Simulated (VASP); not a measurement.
HoSiI4:

```
Ho Si I
1.0
     0.00000    4.96445    4.96445
     4.96445    0.00000    4.96445
     4.96445    4.96445    0.00000
Ho Si I
1 1 4
Cartesian
  2.4822 2.4822 2.4822
  7.4467 7.4467 7.4467
  8.9766 8.9766 8.9766
  5.9167 5.9167 8.9766
  5.9167 8.9766 5.9167
  8.9766 5.9167 5.9167
```

The cell was built from a structure type or drawn by symmetry, and may not be a known phase.

* Program: VASP 6.6.1
* Task: relaxation of cell and atoms
* Functional: PBE
* Potentials or basis: VASP PAW PBE potentials, release 64 (Ho_3, Si, I), 4f in core
* Cutoff: 500 eV
* k mesh: 3 × 3 × 3
* Occupations: gaussian, width 0.2 eV
* Spin: no spin polarisation

At the start: pressure 15.5 GPa; volume 40.78 Å³/atom.

Where does the relaxation end?

Over 6 steps the energy falls by 1365.3 meV/atom and the volume is 61.61 Å³/atom (+51.1 %); space group F-43m (No. 216, to 0.1 Å) before and after.

The path:
```tsv
step	energy change (eV)	largest force (eV/Å)	pressure (GPa)	volume (Å³)
1	0.0000	10.7290	15.49	244.70
2	-8.0984	0.2213	-0.16	412.61
3	-8.1179	0.3400	0.42	340.68
4	-8.1704	0.1618	-0.07	385.18
5	-8.1819	0.0900	0.18	355.08
6	-8.1921	0.0624	0.03	369.66
```

Final structure:
```yaml
crystal:
  lattice:
    - [0.00000, 5.69629, 5.69629]
    - [5.69629, 0.00000, 5.69629]
    - [5.69629, 5.69629, 0.00000]
  atoms:
    - { symbol: Ho, position: [0.25000, 0.25000, 0.25000] }
    - { symbol: Si, position: [0.75000, 0.75000, 0.75000] }
    - { symbol: I, position: [0.87927, 0.87927, 0.87927] }
    - { symbol: I, position: [0.87927, 0.87927, 0.36219] }
    - { symbol: I, position: [0.87927, 0.36219, 0.87927] }
    - { symbol: I, position: [0.36219, 0.87927, 0.87927] }
```

Caveat: the k points lie up to 0.32 Å⁻¹ apart in the final cell, too coarse for converged energies and pressures of a metal; the electronic state changed during the relaxation; the volume moved by over 15 % at a fixed basis, so the end points are rough; an odd number of electrons without spin polarisation forces a metal; a magnetic or distorted state may lie lower; the run has no spin polarisation; the relaxation stopped at a loose force limit of 0.08 eV/Å, so its end isn't a converged minimum.

Run time: the PBE cell relaxation behind this (6 atoms in its input) took 7.8 min of wall time on one MPI rank of Intel Xeon 6975P-C (Granite Rapids). Launch command: `mpirun -np 1 vasp_std > vasp.out`. The host was shared with other jobs.

A second look at the settings:

There is a warning in the output of the VASP run above:

```
Your highest band is occupied at some k-points! Unless you are
performing a calculation for an insulator or semiconductor, without
unoccupied bands, you have included TOO FEW BANDS!! Please increase
the parameter NBANDS in file INCAR to ensure that the highest band
is unoccupied at all k-points. It is always recommended to include
a few unoccupied bands to accelerate the convergence of
molecular-dynamics runs (even for insulators or semiconductors),
since the presence of unoccupied bands improves wavefunction
prediction and helps to suppress 'band-crossings'.
```

With 24 bands the highest one wasn't always empty. A run without an empty band can't tell whether further states should be occupied, and if they should, its results are off.

The run was repeated with this line in the INCAR, and nothing else changed:

```
NBANDS = 34
```

The warning no longer appears.

|  | first run | second run |
| --- | --- | --- |
| relaxed volume per atom (Å³) | 61.61 | 61.65 |

Here the values hardly move, which could only be known by checking.

Both runs used VASP 6.6.1, the later one in a build with local bug fixes. The second took 240 s on one core of an Intel Xeon 6975P-C, on a shared host.
